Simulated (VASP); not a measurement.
# GaAs (F-43m) in VASP: notebook

GaAs is run at these levels: PBE; tasks: G0W0 quasiparticle levels.

Program: VASP 6.6.1. These are calculated values, not measurements. Logs are shortened: lines on timing, memory, paths and dates and some standing lists are left out, and cuts for length are marked.

### 1 The cell of the first run

Symmetry: F-43m, No. 216, cubic system. The conventional cell has a = 5.654 Å, b = 5.654 Å, c = 5.654 Å, α = 90.00°, β = 90.00°, γ = 90.00°. Within 3.2 Å of Ga (site symmetry -43m) lie 4 As at 2.45 Å. As (site symmetry -43m) has 4 Ga at 2.45 Å within 3.2 Å.

### 2 G0W0 quasiparticle levels, PBE

Input file POSCAR:

```
GaAs
1.0
    0.0000000000      2.8270000000      2.8270000000
    2.8270000000      0.0000000000      2.8270000000
    2.8270000000      2.8270000000      0.0000000000
Ga As
1 1
Direct
    0.0000000000      0.0000000000      0.0000000000
    0.2500000000      0.2500000000      0.2500000000
```

Input file INCAR.step1:

```
PREC     = Accurate       # precision mode
ENCUT    = 500            # plane-wave cutoff, eV
EDIFF    = 1E-8           # SCF threshold, eV
ISMEAR   = 0              # smearing method
SIGMA    = 0.01           # smearing width, eV
LREAL    = F              # projectors in reciprocal space
LASPH    = T              # aspherical terms in the spheres
NELM     = 60             # most SCF steps
ALGO     = Normal         # electronic algorithm
LWAVE    = T              # write WAVECAR
LCHARG   = F              # write CHGCAR
GGA      = PE             # functional
```

Input file INCAR.step2:

```
PREC     = Accurate       # precision mode
ENCUT    = 500            # plane-wave cutoff, eV
EDIFF    = 1E-8           # SCF threshold, eV
ISMEAR   = 0              # smearing method
SIGMA    = 0.01           # smearing width, eV
LREAL    = F              # projectors in reciprocal space
LASPH    = T              # aspherical terms in the spheres
NELM     = 1              # most SCF steps
ALGO     = Exact          # electronic algorithm
LWAVE    = T              # write WAVECAR
LCHARG   = F              # write CHGCAR
GGA      = PE             # functional
NBANDS   = 39             # bands
LOPTICS  = T              # frequency-dependent dielectric function
ISTART   = 1
```

Input file INCAR.step3:

```
PREC     = Accurate       # precision mode
ENCUT    = 500            # plane-wave cutoff, eV
EDIFF    = 1E-8           # SCF threshold, eV
ISMEAR   = 0              # smearing method
SIGMA    = 0.01           # smearing width, eV
LREAL    = F              # projectors in reciprocal space
LASPH    = T              # aspherical terms in the spheres
ALGO     = EVGW0          # electronic algorithm
LWAVE    = F              # write WAVECAR
LCHARG   = F              # write CHGCAR
GGA      = PE             # functional
NELMGW   = 1            
NBANDS   = 39             # bands
ENCUTGW  = 100.0          # cutoff of the response function
NOMEGA   = 48             # frequency points
PRECFOCK = Fast         
ISTART   = 1            
NBANDSGW = 17
```

Input file KPOINTS:

```
regular mesh
0
Gamma
  2 2 2
```

Potentials or basis: VASP PAW PBE potentials, release 64 (Ga_d_GW, As_GW).

Started as:

```console
> cat potpaw_PBE.64/Ga_d_GW/POTCAR potpaw_PBE.64/As_GW/POTCAR > POTCAR
> cp INCAR.step1 INCAR
> mpirun -np 1 vasp_std > vasp.out
> cp INCAR.step2 INCAR
> mpirun -np 1 vasp_std > vasp.out
> cp INCAR.step3 INCAR
> mpirun -np 1 vasp_std > vasp.out
```

OUTCAR:

```text
PREC = Accurate
   ENCUT = 500
   EDIFF = 1E-8
   ISMEAR = 0
   LREAL = F
   LASPH = T
   GGA = PE
   NELMGW = 1
   ENCUTGW = 100.0
   PRECFOCK = Fast
   ISTART = 1

 ion  position               nearest neighbor table
   1  0.000  0.000  0.000-   2 2.45   2 2.45   2 2.45   2 2.45
   2  0.250  0.250  0.250-   1 2.45   1 2.45   1 2.45   1 2.45

  LATTYP: Found a face centered cubic cell.
 ALAT       =     5.6540000000

  Lattice vectors:

 A1 = (   0.0000000000,   2.8270000000,   2.8270000000)
 A2 = (   2.8270000000,   0.0000000000,   2.8270000000)
 A3 = (   2.8270000000,   2.8270000000,   0.0000000000)

Analysis of symmetry for initial positions (statically):
=====================================================================
 Subroutine PRICEL returns:
 Original cell was already a primitive cell.

 Routine SETGRP: Setting up the symmetry group for a
 face centered cubic supercell.

 Subroutine GETGRP returns: Found 24 space group operations
 (whereof 24 operations were pure point group operations)
 out of a pool of 48 trial point group operations.

The static configuration has the point symmetry T_d .

Analysis of symmetry for dynamics (positions and initial velocities):
=====================================================================
 Subroutine PRICEL returns:
 Original cell was already a primitive cell.

 Routine SETGRP: Setting up the symmetry group for a
 face centered cubic supercell.

 Subroutine GETGRP returns: Found 24 space group operations
 (whereof 24 operations were pure point group operations)
 out of a pool of 48 trial point group operations.

The dynamic configuration has the point symmetry T_d .

 Subroutine INISYM returns: Found 24 space group operations
 (whereof 24 operations are pure point group operations),
 and found     1 'primitive' translations

----------------------------------------------------------------------------------------

                                     Primitive cell

  volume of cell :      45.1864

  direct lattice vectors                    reciprocal lattice vectors
     0.000000000  2.827000000  2.827000000    -0.176865936  0.176865936  0.176865936
     2.827000000  0.000000000  2.827000000     0.176865936 -0.176865936  0.176865936
     2.827000000  2.827000000  0.000000000     0.176865936  0.176865936 -0.176865936

  length of vectors
     3.997981741  3.997981741  3.997981741     0.306340787  0.306340787  0.306340787

  position of ions in fractional coordinates (direct lattice)
     0.000000000  0.000000000  0.000000000
     0.250000000  0.250000000  0.250000000

  ion indices of the primitive-cell ions
   primitive index   ion index
                 1           1
                 2           2

----------------------------------------------------------------------------------------

 KPOINTS: regular mesh

Automatic generation of k-mesh.
 Grid dimensions read from file:
 generate k-points for:    2    2    2

 Generating k-lattice:

  Cartesian coordinates                     Fractional coordinates (reciprocal lattice)
    -0.088432968  0.088432968  0.088432968     0.500000000  0.000000000  0.000000000
     0.088432968 -0.088432968  0.088432968     0.000000000  0.500000000  0.000000000
     0.088432968  0.088432968 -0.088432968     0.000000000  0.000000000  0.500000000

  Length of vectors
     0.153170393  0.153170393  0.153170393

  Shift w.r.t. Gamma in fractional coordinates (k-lattice)
     0.000000000  0.000000000  0.000000000

 Subroutine IBZKPT returns following result:
 ===========================================

 Found      3 irreducible k-points:

 Following reciprocal coordinates:
            Coordinates               Weight
  0.000000  0.000000  0.000000      1.000000
  0.500000  0.000000  0.000000      4.000000
  0.500000  0.500000  0.000000      3.000000
   k-points           NKPTS =      3   k-points in BZ     NKDIM =      8   number of bands    NBANDS=     39
   number of dos      NEDOS =    301   number of ions     NIONS =      2
   total plane-waves  NPLWV =  27000
   dimension x,y,z NGX =    30 NGY =   30 NGZ =   30
   dimension x,y,z NGXF=    60 NGYF=   60 NGZF=   60
   ions per type =               1   1
   NGX,Y,Z   is equivalent  to a cutoff of  12.47, 12.47, 12.47 a.u.
   NGXF,Y,Z  is equivalent  to a cutoff of  24.95, 24.95, 24.95 a.u.
 SYSTEM =  unknown system
   PREC   = accura    normal or accurate (medium, high low for compatibility)
   ISTART =      1    job   : 0-new  1-cont  2-samecut
   ICHARG =      0    charge: 1-file 2-atom 10-const
   ISPIN  =      1    spin polarized calculation?
   LNONCOLLINEAR =      F non collinear calculations
   LSORBIT =      F    spin-orbit coupling
   LASPH  =      T    aspherical Exc in radial PAW
   ENCUT  =  500.0 eV  36.75 Ry    6.06 a.u.   7.29  7.29  7.29*2*pi/ulx,y,z
   NELM   =     60;   NELMIN=  2; NELMDL=  0     # of ELM steps
   EDIFF  = 0.1E-07   stopping-criterion for ELM
   LREAL  =      F    real-space projection
   EDIFFG = 0.1E-06   stopping-criterion for IOM
   NSW    =      0    number of steps for IOM
   IBRION =     -1    ionic relax: 0-MD 1-quasi-New 2-CG
   NFREE  =      0    steps in history (QN), initial steepest desc. (CG)
   ISIF   =      0    stress and relaxation
   ISYM   =      3    0-nonsym 1-usesym 2-fastsym
   POTIM  = 0.5000    time-step for ionic-motion
   TEBEG  =    0.0;   TEEND  =   0.0 temperature during run
   PSTRESS=    0.0 pullay stress
   NELECT =      18.0000    total number of electrons
   NUPDOWN=      -1.0000    fix difference up-down
   EMIN   =  10.00;   EMAX   =-10.00  energy-range for DOS
   EFERMI =   0.00;   METHOD = LEGACY
   ISMEAR =     0;   SIGMA  =   0.01  broadening in eV -4-tet -1-fermi 0-gaus
   EFERMI_NEDOS =   21; number of points for ismear=-14 and -15
   IALGO  =     38    algorithm
   IMIX   =      4    mixing-type and parameters
     AMIX     =   0.40;   BMIX     =  1.00
     AMIX_MAG =   1.60;   BMIX_MAG =  1.00
  volume/ion in A,a.u.               =      22.59       152.47
  Fermi-wavevector in a.u.,A,eV,Ry     =   1.204564  2.276296 19.741704  1.450974
  Thomas-Fermi vector in A             =   2.340285
   LORBIT       =      0    0 simple, 1 ext, 2 COOP (PROOUT), +10 PAW based schemes
   GGA     = PE    functional components
   LHFCALC =     T    Hartree Fock is set to
   PRECFOCK=fast      Normal, Fast or Accurate (Low or Medium for compatibility)
   ENCUT4O =  -1.0   cutoff for four orbital integrals eV
   NKREDX  =     1    reduce k-point grid by
   NKREDY  =     1    reduce k-point grid by
   NKREDZ  =     1    reduce k-point grid by
   AEXX    =    1.0000 exact exchange contribution
   HFSCREEN=    0.0000 screening length (either q_TF or 0.3 A-1)
   HFSCREENC=   0.0000 screening length for correlation (either q_TF or 0.3 A-1)
   ENCUTFOCK=  -1.0 apply spherical cutoff to Coloumb kernel
   IVDW    =     0    specifies the selected vdW correction
   LEPSILON=     F    determine dielectric tensor
   LRPA    =     F    only Hartree local field effects (RPA)
   LRPAFORCE           =     F    calculate RPA forces
   ENCUTGW             = 100.0    cutoff for response function in eV
   ENCUTGWSOFT         =  80.0    soft cutoff for Coulomb kernel in GW response function in eV
   ENCUTLF             =  -1.0    cutoff for local field effects
   NELMGW              =     1    number of iterations in solving QP/BSE equation
   NELMHF              =     1    number of iterations in the inner HF iteration
   NKREDLFX            =     1    NKREDLFY  =   1   NKREDLFZ  =   1
 non-spin polarized calculation
 Gauss-broadening in eV      SIGMA  =   0.01
  energy-cutoff  :      500.00
  volume of cell :       45.19
 maximum number of plane-waves:      1162
 NGX is ok and might be reduce to    30
  NGX = 16; NGY = 16; NGZ = 16
   NGX = 15   NGY = 15   NGZ = 15
 maximum number of plane-waves:       113
 NGX is ok and might be reduce to    14

 QP shifts <psi_nk| G(iteration)W_0 |psi_nk>: iteration 1
 for sc-GW calculations column KS-energies equals QP-energies in previous step
 and V_xc(KS)=  KS-energies - (<T + V_ion + V_H > + <T+V_H+V_ion>^1  + <V_x>^1)

 k-point   1 :       0.0000    0.0000    0.0000
  band No.  KS-energies  QP-energies   sigma(KS)   V_xc(KS)     V^pw_x(r,r')   Z            occupation Imag(sigma)

      1     -10.9831     -13.7855     -25.7228     -21.7209     -35.1174       0.7003       2.0000       0.4059
      2     -10.9831     -13.7855     -25.7228     -21.7209     -35.1174       0.7003       2.0000       0.4059
      3     -10.9831     -13.7855     -25.7228     -21.7209     -35.1174       0.7003       2.0000       0.4059
      4     -10.9140     -13.7326     -25.8177     -21.8066     -35.1690       0.7027       2.0000       0.3633
      5     -10.9140     -13.7326     -25.8177     -21.8066     -35.1690       0.7027       2.0000       0.3633
      6      -8.5475      -8.6798     -11.3028     -11.1117     -17.9481       0.6925       2.0000       1.0688
      7       4.1959       4.0965     -12.0393     -11.9140     -14.9069       0.7932       2.0000       0.1066
      8       4.1959       4.0965     -12.0393     -11.9140     -14.9069       0.7932       2.0000       0.1066
      9       4.1959       4.0965     -12.0393     -11.9140     -14.9069       0.7932       2.0000       0.1066
     10       4.6378       5.5903     -10.2775     -11.4843      -5.9226       0.7893       0.0000      -0.1002
     11       7.6902       8.1225      -9.4150      -9.9463      -5.0273       0.8138       0.0000      -0.1621
     12       7.6902       8.1225      -9.4150      -9.9463      -5.0273       0.8138       0.0000      -0.1621
     13       7.6902       8.1225      -9.4150      -9.9463      -5.0273       0.8138       0.0000      -0.1621
     14      11.7577      11.6782      -7.4991      -7.4014      -2.2526       0.8139       0.0000      -0.3484
     15      14.0974      14.5269      -9.2624      -9.7986      -4.4357       0.8009       0.0000      -0.2780
     16      14.0974      14.5269      -9.2624      -9.7986      -4.4357       0.8009       0.0000      -0.2780
     17      15.5652      15.4974      -7.5206      -7.4368      -2.0191       0.8097       0.0000      -0.5873

 k-point   2 :       0.5000    0.0000    0.0000
  band No.  KS-energies  QP-energies   sigma(KS)   V_xc(KS)     V^pw_x(r,r')   Z            occupation Imag(sigma)

      1     -11.0478     -13.7860     -25.3177     -21.4302     -34.6806       0.7044       2.0000       0.4474
      2     -10.9653     -13.7836     -25.7522     -21.7500     -35.1435       0.7042       2.0000       0.3995
      3     -10.9653     -13.7836     -25.7522     -21.7500     -35.1435       0.7042       2.0000       0.3995
      4     -10.9092     -13.7442     -25.8369     -21.8219     -35.1936       0.7061       2.0000       0.3666
      5     -10.9092     -13.7442     -25.8369     -21.8219     -35.1936       0.7061       2.0000       0.3666
      6      -6.7417      -7.0230     -12.4478     -12.0581     -18.4536       0.7221       2.0000       0.8063
      7      -2.5937      -2.9620     -10.8315     -10.3702     -14.4268       0.7984       2.0000       0.3825
      8       3.0037       2.8751     -11.5817     -11.4178     -14.5086       0.7847       2.0000       0.1311
      9       3.0037       2.8751     -11.5817     -11.4178     -14.5086       0.7847       2.0000       0.1311
     10       5.0657       5.6366      -9.5970     -10.3031      -5.3624       0.8086       0.0000      -0.1053
     11       8.6227       8.9233      -9.1946      -9.5668      -4.6680       0.8073       0.0000      -0.1949
     12       8.6227       8.9233      -9.1946      -9.5668      -4.6680       0.8073       0.0000      -0.1949
     13      11.8871      11.6569      -7.5056      -7.2159      -2.3205       0.7946       0.0000      -0.3360
     14      14.6738      15.2152      -8.8688      -9.5019      -3.7206       0.8552       0.0000      -0.5133
     15      15.9055      16.4157      -8.8791      -9.5148      -3.5719       0.8025       0.0000      -0.4842
     16      15.9055      16.4157      -8.8791      -9.5148      -3.5719       0.8025       0.0000      -0.4842
     17      16.5496      17.2667      -9.2681     -10.1797      -3.6863       0.7867       0.0000      -0.5157

 k-point   3 :       0.5000    0.5000    0.0000
  band No.  KS-energies  QP-energies   sigma(KS)   V_xc(KS)     V^pw_x(r,r')   Z            occupation Imag(sigma)

      1     -11.0780     -13.7919     -25.2667     -21.3984     -34.6397       0.7016       2.0000       0.4466
      2     -10.9385     -13.7425     -25.7253     -21.7333     -35.0647       0.7024       2.0000       0.3671
      3     -10.9356     -13.7762     -25.8452     -21.8217     -35.2430       0.7060       2.0000       0.3962
      4     -10.9356     -13.7762     -25.8452     -21.8217     -35.2430       0.7060       2.0000       0.3962
      5     -10.9016     -13.7414     -25.8457     -21.8327     -35.1994       0.7076       2.0000       0.3618
      6      -5.9534      -6.2438     -12.6937     -12.3012     -18.3976       0.7399       2.0000       0.7781
      7      -2.8134      -3.0769     -11.2468     -10.8977     -15.0830       0.7546       2.0000       0.3360
      8       1.4271       1.2116     -11.0056     -10.7322     -14.0396       0.7882       2.0000       0.1835
      9       1.4271       1.2116     -11.0056     -10.7322     -14.0396       0.7882       2.0000       0.1835
     10       5.4952       5.4658      -8.4282      -8.3922      -4.1214       0.8142       0.0000      -0.1186
     11       5.7272       5.9532      -9.0164      -9.2956      -4.8031       0.8095       0.0000      -0.1226
     12      14.2214      15.1030      -9.9201     -11.0229      -4.4800       0.7994       0.0000      -0.5718
     13      14.2214      15.1030      -9.9201     -11.0229      -4.4800       0.7994       0.0000      -0.5718
     14      15.2658      15.9730      -9.2502     -10.1238      -4.0677       0.8095       0.0000      -0.4974
     15      17.3482      18.0362      -9.2700     -10.1466      -3.5913       0.7847       0.0000      -0.5754
     16      17.4167      17.9097      -8.8844      -9.5061      -3.5826       0.7930       0.0000      -0.4204
     17      17.4407      17.8570      -9.3364      -9.8461      -4.2570       0.8167       0.0000      -0.4458
```

It took 47 s on 1 thread of Intel Xeon 8259CL, shared host; peak memory 0.28 GiB.

Results:

| Property | Result |
| --- | --- |
| Band gap on the k mesh, mean-field level | 0.44 eV, direct |
| Quasiparticle gap | 1.37 eV |
| Least direct quasiparticle gap | 1.49 eV |

Caveat: the k points lie up to 0.96 Å⁻¹ apart; screening cutoff and mesh are small and nothing is extrapolated, so the quasiparticle values aren't converged.

[end of part 1 of 4]

A second look at the settings:

The output of the VASP run above holds a warning:

```
Automatic setting of frequency mesh for GW failed. Frequency mesh
properly not suitable for determining QP energies. Consider
increasing number of kpoints.
```

The frequency grid, with NOMEGA = 48 and OMEGAMAX left to VASP, is too coarse for a Kohn–Sham gap of 0.44 eV. The warning speaks of k-points, but it appears when OMEGAMAX/NOMEGA is more than about half the Kohn–Sham gap, and a denser frequency grid ends it on the same k mesh.

The run was repeated with these lines in the INCAR, all else as before:

```
NOMEGA = 160
OMEGAMAX = 30
```

The warning no longer appears. A third run, with NOMEGA = 256, tests whether that is enough.

|  | first run | second run | third run |
| --- | --- | --- | --- |
| quasiparticle gap (eV) | 1.37 | 1.34 | 1.32 |
| least direct quasiparticle gap (eV) | 1.49 | 1.42 | 1.47 |

Here the coarse grid did little harm: the three values of the gap lie within 0.05 eV, and those of the direct gap within 0.07 eV. That could only be known by checking. The k mesh, the bands and the response cutoff are unchanged, so this says nothing about their convergence.

All runs used VASP 6.6.1, the later ones in a build with local bug fixes that don't change this comparison. The second took 25 s on one core of an Intel Xeon Platinum 8375C, on a shared host.
